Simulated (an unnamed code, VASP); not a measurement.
## AlAs in two plane-wave programs

One calculation is typed for both programs; each brings its own data sets. How far apart do they land? The cell is taken from a series of runs on this material, whose earlier steps may have relaxed, scaled, displaced or heated it; both programs get it as it stands.

Program: the unnamed code. Level of theory: plane waves, with VASP 6.6.1 beside it; PBE. Results are calculated unless marked as measured.

## (1) The starting structure

It takes space group F-43m (No. 216, cubic). The conventional cell has a = 5.661 Å, b = 5.661 Å, c = 5.661 Å, α = 90.00°, β = 90.00°, γ = 90.00°. Al has 4 As at 2.45 Å nearest. Nearest to As lie 4 Al at 2.45 Å. Farther neighbours are not listed.

As a file:

```
Al As
1.0
     0.00000    2.83040    2.83040
     2.83040    0.00000    2.83040
     2.83040    2.83040    0.00000
Al As
1 1
Direct
  0.00000 0.00000 0.00000
  0.25000 0.25000 0.25000
```

## (2) VASP: dielectric response, PBE

The response to a field tests empty states and converges slowly with the mesh.

Lines of VASP's logs that name or quote its potential files are left out.

The input, INCAR:

```
SYSTEM = AlAs
PREC = Accurate
ENCUT = 400
EDIFF = 1E-08
NELM = 120
ISMEAR = 0
SIGMA = 0.01
LREAL = .FALSE.
ALGO = Normal
GGA = PE
NBANDS = 10
LORBIT = 11
LWAVE = .FALSE.
LCHARG = .FALSE.
ISIF = 2
LEPSILON = .TRUE.
LASPH = .TRUE.
GGA_COMPAT = .FALSE.
EFERMI = MIDGAP
```

The input, POSCAR:

```
AlAs
1.0
    0.0000000000      2.8304000000      2.8304000000
    2.8304000000      0.0000000000      2.8304000000
    2.8304000000      2.8304000000      0.0000000000
Al As
1 1
Direct
    0.0000000000      0.0000000000      0.0000000000
    0.2500000000      0.2500000000      0.2500000000
```

The input, KPOINTS:

```
Automatic mesh
0
Gamma
6 6 6
0 0 0
```

PAW data sets: Al and As (PBE family, release 64).

On the command line:

```
mpirun -np 1 vasp_std
```

Numbers of over 12 decimals in the logs are rounded to 6 here.

The program printed:

```text
[banner, memory and clock lines left out]
running    1 mpi-ranks, on    1 nodes
 distrk:  each k-point on    1 cores,    1 groups
 distr:  one band on    1 cores,    1 groups

 POSCAR found type information on POSCAR AlAs
 POSCAR found :  2 types and       2 ions
 LDA part: xc-table for (Slater+PW92), standard interpolation
 POSCAR, INCAR and KPOINTS ok, starting setup
 FFT: planning ... GRIDC
 FFT: planning ... GRID_SOFT
 FFT: planning ... GRID
 WAVECAR not read
 entering main loop
       N       E                     dE             d eps       ncg     rms          rms(c)
DAV:   1     0.132826562640E+02    0.13283E+02   -0.27675E+03   328   0.496E+02
DAV:   2    -0.877559809270E+01   -0.22058E+02   -0.20751E+02   434   0.806E+01
DAV:   3    -0.958224934966E+01   -0.80665E+00   -0.80598E+00   392   0.169E+01
DAV:   4    -0.958805929874E+01   -0.58099E-02   -0.58097E-02   398   0.178E+00
DAV:   5    -0.958812597264E+01   -0.66674E-04   -0.66674E-04   380   0.179E-01    0.323E+00
DAV:   6    -0.939563202492E+01    0.19249E+00   -0.35055E-01   348   0.231E+00    0.188E+00
DAV:   7    -0.936151135507E+01    0.34121E-01   -0.17467E-01   376   0.177E+00    0.682E-01
DAV:   8    -0.936212426724E+01   -0.61291E-03   -0.11408E-02   342   0.540E-01    0.106E-01
DAV:   9    -0.936226366509E+01   -0.13940E-03   -0.38795E-04   390   0.124E-01    0.622E-02
DAV:  10    -0.936239717936E+01   -0.13351E-03   -0.19608E-04   348   0.802E-02    0.843E-03
DAV:  11    -0.936239881651E+01   -0.16372E-05   -0.23254E-05   378   0.205E-02    0.701E-03
DAV:  12    -0.936239865253E+01    0.16398E-06   -0.15999E-06   350   0.718E-03    0.252E-03
DAV:  13    -0.936239872918E+01   -0.76648E-07   -0.64967E-07   354   0.360E-03    0.156E-03
DAV:  14    -0.936239872434E+01    0.48382E-08   -0.36363E-08   372   0.985E-04
   1 F= -.93623987E+01 E0= -.93623987E+01  d E =0.000000E+00
 Linear response reoptimize wavefunctions to high precision
DAV:   1    -0.936239873112E+01   -0.67867E-08   -0.39999E-09   384   0.305E-04
DAV:   2    -0.936239873112E+01   -0.45475E-12   -0.29809E-11   182   0.424E-05
 Linear response G [H, r] |phi>, progress :
  Direction:   1
       N       E                     dE             d eps       ncg     rms
RMM:   1    -0.472894872269E+02   -0.47289E+02    0.16746E+01   798   0.449E+01
RMM:   2    -0.379579694982E+02    0.93315E+01   -0.37361E+00   527   0.116E+01
RMM:   3    -0.379666404993E+02   -0.86710E-02   -0.60765E-02   532   0.155E+00
RMM:   4    -0.379671183848E+02   -0.47789E-03   -0.11216E-03   552   0.256E-01
RMM:   5    -0.379671602112E+02   -0.41826E-04   -0.52888E-05   562   0.506E-02
RMM:   6    -0.379671616347E+02   -0.14234E-05   -0.52156E-06   574   0.113E-02
RMM:   7    -0.379671614900E+02    0.14468E-06   -0.19040E-06   578   0.265E-03
RMM:   8    -0.379671614761E+02    0.13911E-07   -0.10459E-05   586   0.662E-04
RMM:   9    -0.379671614958E+02   -0.19702E-07   -0.61484E-06   518   0.177E-04
RMM:  10    -0.379671615426E+02   -0.46794E-07   -0.46433E-06   387   0.587E-05
RMM:  11    -0.379671615412E+02    0.13514E-08    0.33868E-08   319   0.354E-05
 Linear response G [H, r] |phi>, progress :
  Direction:   2
       N       E                     dE             d eps       ncg     rms
RMM:   1    -0.474413950284E+02   -0.47441E+02   -0.18746E+01   786   0.436E+01
RMM:   2    -0.387365894973E+02    0.87048E+01   -0.28905E+00   526   0.107E+01
RMM:   3    -0.387585256655E+02   -0.21936E-01   -0.47048E-02   538   0.142E+00
RMM:   4    -0.387590713231E+02   -0.54566E-03   -0.95926E-04   557   0.242E-01
RMM:   5    -0.387591124685E+02   -0.41145E-04   -0.46936E-05   567   0.479E-02
RMM:   6    -0.387591138560E+02   -0.13875E-05   -0.40590E-06   580   0.106E-02
RMM:   7    -0.387591137606E+02    0.95409E-07    0.18799E-06   578   0.246E-03
RMM:   8    -0.387591137890E+02   -0.28434E-07    0.13198E-05   589   0.618E-04
RMM:   9    -0.387591137317E+02    0.57346E-07    0.10533E-05   520   0.176E-04
RMM:  10    -0.387591135886E+02    0.14305E-06    0.15389E-06   388   0.682E-05
RMM:  11    -0.387591135921E+02   -0.35331E-08    0.12029E-07   313   0.484E-05
RMM:  12    -0.387591135920E+02    0.11339E-09   -0.92289E-08   269   0.472E-05
 Linear response G [H, r] |phi>, progress :
  Direction:   3
       N       E                     dE             d eps       ncg     rms
RMM:   1    -0.247244863208E+02   -0.24724E+02    0.19689E+02   743   0.418E+01
RMM:   2    -0.235362461884E+02    0.11882E+01   -0.27279E+00   525   0.963E+00
RMM:   3    -0.235457263231E+02   -0.94801E-02   -0.61251E-02   516   0.137E+00
RMM:   4    -0.235460724139E+02   -0.34609E-03   -0.13056E-03   553   0.231E-01
RMM:   5    -0.235460934586E+02   -0.21045E-04   -0.58514E-05   560   0.457E-02
RMM:   6    -0.235460942944E+02   -0.83582E-06   -0.34166E-06   567   0.111E-02
RMM:   7    -0.235460943761E+02   -0.81685E-07    0.14845E-07   573   0.267E-03
RMM:   8    -0.235460943714E+02    0.46776E-08    0.16565E-06   559   0.727E-04
RMM:   9    -0.235460943743E+02   -0.28611E-08   -0.65203E-06   484   0.206E-04
RMM:  10    -0.235460945434E+02   -0.16910E-06    0.18633E-06   399   0.763E-05
RMM:  11    -0.235460945433E+02    0.65036E-10    0.83545E-07   301   0.468E-05
RMM:  12    -0.235460945435E+02   -0.21571E-09    0.30146E-06   248   0.439E-05
RMM:  13    -0.235460945434E+02    0.15478E-09    0.76578E-06   208   0.440E-05
[...]
RMM:   1    -0.156966821123E+01   -0.15697E+01   -0.71554E+00   707   0.360E+00
RMM:   2    -0.160971866242E+01   -0.40050E-01   -0.17543E-02   523   0.646E-01
RMM:   3    -0.160986134813E+01   -0.14269E-03   -0.22982E-04   538   0.766E-02
RMM:   4    -0.160986378423E+01   -0.24361E-05   -0.74988E-06   540   0.135E-02
RMM:   5    -0.160986379802E+01   -0.13785E-07   -0.33766E-07   543   0.285E-03
RMM:   6    -0.160986379920E+01   -0.11838E-08   -0.34568E-08   542   0.620E-04
 change of polarisation eV/A/(eV/A) component  1 :     3.220     1.772     0.414
 dielectric tensor                  component  1 :    13.847     7.073     1.653
 Linear response to external field (no local field effect), progress :
  Direction:   2
       N       E                     dE             d eps       ncg     rms          rms(c)
RMM:   1    -0.158172681324E+01   -0.15817E+01   -0.71529E+00   715   0.365E+00
RMM:   2    -0.162553033442E+01   -0.43804E-01   -0.18335E-02   529   0.658E-01
RMM:   3    -0.162567460761E+01   -0.14427E-03   -0.23802E-04   541   0.780E-02
RMM:   4    -0.162567715947E+01   -0.25519E-05   -0.78526E-06   541   0.136E-02
RMM:   5    -0.162567717078E+01   -0.11306E-07   -0.34744E-07   549   0.287E-03
RMM:   6    -0.162567717222E+01   -0.14473E-08   -0.37926E-08   545   0.623E-04
 change of polarisation eV/A/(eV/A) component  2 :     1.773     3.251    -0.442
 dielectric tensor                  component  2 :     7.073    13.973    -1.763
 Linear response to external field (no local field effect), progress :
  Direction:   3
       N       E                     dE             d eps       ncg     rms          rms(c)
RMM:   1    -0.680083820752E+00   -0.68008E+00   -0.30430E+00   709   0.253E+00
RMM:   2    -0.711322327161E+00   -0.31239E-01   -0.65898E-03   516   0.419E-01
RMM:   3    -0.711369864303E+00   -0.47537E-04   -0.86801E-05   517   0.524E-02
RMM:   4    -0.711370493265E+00   -0.62896E-06   -0.30472E-06   532   0.926E-03
RMM:   5    -0.711370475138E+00    0.18127E-07   -0.17515E-07   529   0.207E-03
RMM:   6    -0.711370472885E+00    0.22529E-08   -0.28284E-08   527   0.450E-04
 change of polarisation eV/A/(eV/A) component  3 :     0.414    -0.442     1.423
 dielectric tensor                  component  3 :     1.651    -1.762     6.677
 Linear response to external field, progress :
  Direction:   1
       N       E                     dE             d eps       ncg     rms          rms(c)
RMM:   1    -0.127702164017E+01   -0.12770E+01   -0.57824E+00  2053   0.325E+00
RMM:   2    -0.131552040500E+01   -0.38499E-01   -0.14132E-02  1500   0.576E-01    0.153E+00
RMM:   3    -0.127990007000E+01    0.35620E-01   -0.32836E-02  1503   0.839E-01    0.873E-01
RMM:   4    -0.134352126718E+01   -0.63621E-01   -0.37277E-02  1499   0.959E-01    0.171E-01
RMM:   5    -0.136888444177E+01   -0.25363E-01   -0.14704E-03  1501   0.239E-01    0.271E-02
RMM:   6    -0.136964723567E+01   -0.76279E-03   -0.50813E-05  1563   0.365E-02    0.162E-02
RMM:   7    -0.137097130512E+01   -0.13241E-02   -0.26276E-05  1494   0.293E-02    0.192E-03
RMM:   8    -0.137099569916E+01   -0.24394E-04   -0.10341E-06  1599   0.382E-03    0.571E-04
RMM:   9    -0.137099341942E+01    0.22797E-05   -0.30533E-09  1556   0.176E-03    0.132E-04
RMM:  10    -0.137099693240E+01   -0.35130E-05    0.34132E-07  1601   0.374E-04    0.679E-05
RMM:  11    -0.137099458005E+01    0.23523E-05    0.15109E-07  1427   0.106E-04    0.138E-05
RMM:  12    -0.137099495585E+01   -0.37579E-06   -0.17571E-10   797   0.288E-05    0.840E-06
 change of polarisation eV/A/(eV/A) component  1 :     2.492     0.906     0.357
 dielectric tensor                  component  1 :    10.944     3.613     1.423
 Linear response to external field, progress :
  Direction:   2
       N       E                     dE             d eps       ncg     rms          rms(c)
RMM:   1    -0.127701873826E+01   -0.12770E+01   -0.57824E+00  2050   0.325E+00
RMM:   2    -0.131551875091E+01   -0.38500E-01   -0.14145E-02  1503   0.576E-01    0.153E+00
RMM:   3    -0.127989839764E+01    0.35620E-01   -0.32866E-02  1503   0.839E-01    0.873E-01
RMM:   4    -0.134351748077E+01   -0.63619E-01   -0.37296E-02  1496   0.960E-01    0.171E-01
RMM:   5    -0.136888460363E+01   -0.25367E-01   -0.14702E-03  1501   0.239E-01    0.271E-02
RMM:   6    -0.136964618534E+01   -0.76158E-03   -0.50734E-05  1564   0.365E-02    0.162E-02
RMM:   7    -0.137097055817E+01   -0.13244E-02   -0.26292E-05  1491   0.293E-02    0.192E-03
RMM:   8    -0.137099493402E+01   -0.24376E-04   -0.10461E-06  1602   0.382E-03    0.571E-04
RMM:   9    -0.137099267968E+01    0.22543E-05   -0.89102E-08  1547   0.176E-03    0.132E-04
RMM:  10    -0.137099617907E+01   -0.34994E-05    0.11360E-07  1607   0.374E-04    0.679E-05
RMM:  11    -0.137099383533E+01    0.23437E-05    0.23409E-07  1417   0.106E-04    0.138E-05
RMM:  12    -0.137099420737E+01   -0.37204E-06   -0.22838E-10   819   0.288E-05    0.842E-06
 change of polarisation eV/A/(eV/A) component  2 :     0.905     2.492     0.340
 dielectric tensor                  component  2 :     3.611    10.944     1.357
 Linear response to external field, progress :
  Direction:   3
       N       E                     dE             d eps       ncg     rms          rms(c)
RMM:   1    -0.127967585685E+01   -0.12797E+01   -0.58089E+00  2048   0.325E+00
RMM:   2    -0.131552575090E+01   -0.35850E-01   -0.13957E-02  1501   0.575E-01    0.153E+00
RMM:   3    -0.127990467992E+01    0.35621E-01   -0.32724E-02  1502   0.839E-01    0.873E-01
RMM:   4    -0.134353372137E+01   -0.63629E-01   -0.37218E-02  1499   0.959E-01    0.171E-01
RMM:   5    -0.136887792416E+01   -0.25344E-01   -0.14705E-03  1501   0.239E-01    0.271E-02
RMM:   6    -0.136964846208E+01   -0.77054E-03   -0.51125E-05  1563   0.366E-02    0.162E-02
RMM:   7    -0.137097013827E+01   -0.13217E-02   -0.26321E-05  1496   0.293E-02    0.192E-03
RMM:   8    -0.137099483592E+01   -0.24698E-04   -0.10474E-06  1602   0.382E-03    0.572E-04
RMM:   9    -0.137099269136E+01    0.21446E-05   -0.10618E-07  1545   0.176E-03    0.133E-04
RMM:  10    -0.137099619558E+01   -0.35042E-05    0.64884E-08  1605   0.374E-04    0.678E-05
RMM:  11    -0.137099381311E+01    0.23825E-05    0.23022E-07  1413   0.106E-04    0.138E-05
RMM:  12    -0.137099419856E+01   -0.38544E-06   -0.23668E-10   822   0.289E-05    0.847E-06
 change of polarisation eV/A/(eV/A) component  3 :     0.698     0.564     2.492
 dielectric tensor                  component  3 :     2.786     2.251    10.944
 Born effective charges drift removed
```

Parts of OUTCAR (step 2):

```text
ion  position               nearest neighbor table
   1  0.000  0.000  0.000-   2 2.45   2 2.45   2 2.45   2 2.45
   2  0.250  0.250  0.250-   1 2.45   1 2.45   1 2.45   1 2.45

  LATTYP: Found a face centered cubic cell.
 ALAT       =     5.6608000000

 Subroutine GETGRP returns: Found 24 space group operations
 (whereof 24 operations were pure point group operations)

The static configuration has the point symmetry T_d .

 Found     16 irreducible k-points:

   k-points           NKPTS =     16   k-points in BZ     NKDIM =     16   number of bands    NBANDS=     10

   dimension x,y,z NGX =    28 NGY =   28 NGZ =   28
   dimension x,y,z NGXF=    56 NGYF=   56 NGZF=   56

   ENCUT  =  400.0 eV  29.40 Ry    5.42 a.u.   6.53  6.53  6.53*2*pi/ulx,y,z

   NELECT =       8.0000    total number of electrons

 k-points in reciprocal lattice and weights: Automatic mesh
   0.00000000  0.00000000  0.00000000       0.005
   0.16666667  0.00000000  0.00000000       0.037
   0.33333333  0.00000000  0.00000000       0.037
   0.50000000  0.00000000  0.00000000       0.019
   0.16666667  0.16666667  0.00000000       0.028
   0.33333333  0.16666667  0.00000000       0.111
   0.50000000  0.16666667  0.00000000       0.111
  -0.33333333  0.16666667  0.00000000       0.111
  -0.16666667  0.16666667  0.00000000       0.056
[...]
-0.33333333  0.33333333  0.16666667       0.111
  -0.33333333  0.50000000  0.16666667       0.056

 average (electrostatic) potential at core
       1 -76.1822       2 -49.5565

  Total        0.7838759      0.7838759      0.7838759      0.0000000      0.0000000      0.0000000
  in kB       27.6939221     27.6939221     27.6939221      0.0000000      0.0000000      0.0000000
  external PRESSURE =      27.6939221 kB  Pullay stress =       0.0000000 kB

  energy-cutoff  :      400.00
  volume of cell :       45.35
      direct lattice vectors                 reciprocal lattice vectors
     0.000000000  2.830400000  2.830400000    -0.176653477  0.176653477  0.176653477
     2.830400000  0.000000000  2.830400000     0.176653477 -0.176653477  0.176653477
     2.830400000  2.830400000  0.000000000     0.176653477  0.176653477 -0.176653477

 POSITION                                       TOTAL-FORCE (eV/Angst)
 -----------------------------------------------------------------------------------
      0.00000      0.00000      0.00000        -0.000000     -0.000000     -0.000000
      1.41520      1.41520      1.41520         0.000000      0.000000      0.000000
 -----------------------------------------------------------------------------------
    total drift:                                0.000000      0.000000      0.000000

 MACROSCOPIC STATIC DIELECTRIC TENSOR (including local field effects in DFT)
 ------------------------------------------------------
          10.943828     0.000000     0.000000
           0.000000    10.943828     0.000000
          -0.000000     0.000000    10.943828
 ------------------------------------------------------

 PIEZOELECTRIC TENSOR (including local field effects)  for field in x, y, z        (C/m^2)
          XX          YY          ZZ          XY          YZ          ZX
  --------------------------------------------------------------------------------
  x     0.00000    -0.00000     0.00000     0.00000    -0.68641    -0.00000
  y     0.00000    -0.00000     0.00000    -0.00000     0.00000    -0.68641
  z     0.00000     0.00000     0.00000    -0.68641     0.00000    -0.00000

 BORN EFFECTIVE CHARGES (including local field effects) (in |e|, cummulative output)
 ---------------------------------------------------------------------------------
 ion    1
    1     2.22973    -0.00000     0.00000
    2    -0.00000     2.22973    -0.00000
    3    -0.00000    -0.00000     2.22973
 ion    2
    1    -2.22973     0.00000     0.00000
    2     0.00000    -2.22973     0.00000
    3     0.00000     0.00000    -2.22973
```

The dielectric response converges more slowly with the mesh than energies do, so tensor and charges may still move on a finer one.

## Correction: too coarse a k mesh for the dielectric tensor

The dielectric tensor of VASP's dielectric run in step 2 comes from a 6×6×6 mesh. It converges far more slowly with the k mesh than the energy does, because the transitions with the least energy weigh most and often lie in a small part of the zone. VASP doesn't warn of that, so only denser meshes can show it.

The rerun has a denser mesh. Changes to INCAR:

```diff
+KPAR = 4
```

KPOINTS:

```
Automatic mesh
0
Gamma
18 18 18
0 0 0
```

KPAR shares the k points among the ranks. The runs side by side:

| run | k mesh | ε∞ xx | Born charge xx of the first Al (e) | Born charge xx of the first As (e) |
| --- | --- | --- | --- | --- |
| first run | 6×6×6 | 10.944 | 2.230 | -2.230 |
| the same again | 6×6×6 | 10.944 | 2.230 | -2.230 |
| test | 9×9×9 | 9.560 | 2.130 | -2.130 |
| test | 12×12×12 | 9.341 | 2.119 | -2.119 |
| rerun | 18×18×18 | 9.297 | 2.118 | -2.118 |

The last two rows agree within 0.045 in ε∞ and 0.002 e, so these results are converged in this setting to about that. The first run was on 1 MPI rank of Intel Xeon 6975P-C (Granite Rapids), shared host. The new runs used another build of VASP 6.6.1, on 4 MPI ranks of AMD EPYC (Zen 4) in a virtual machine, shared host.

ε∞ xx goes from 10.944 to 9.297 (-15.0 %), the Born charge xx of the first Al goes from 2.230 to 2.118 e (-5.0 %) and the Born charge xx of the first As goes from -2.230 to -2.118 e (-5.0 %). The new values replace the first ones. The other numbers above are still those of the first settings.

(Continued in part 2 of 2.)

[Lines on the potential files, build, host, timing and source positions are cut from VASP's logs without a mark.]

[Logs are printed without paths, hosts, clocks, repeated set-up lines and the standing remarks that a program may print on its own settings, such as how far it seeks lower states.]

[Hosts, paths, dates, database ids (printed as entryN), source tags and the programs' standing remarks are cut or masked in the printed files.]

[VASP runs that did not converge can be left out without a line of their own.]
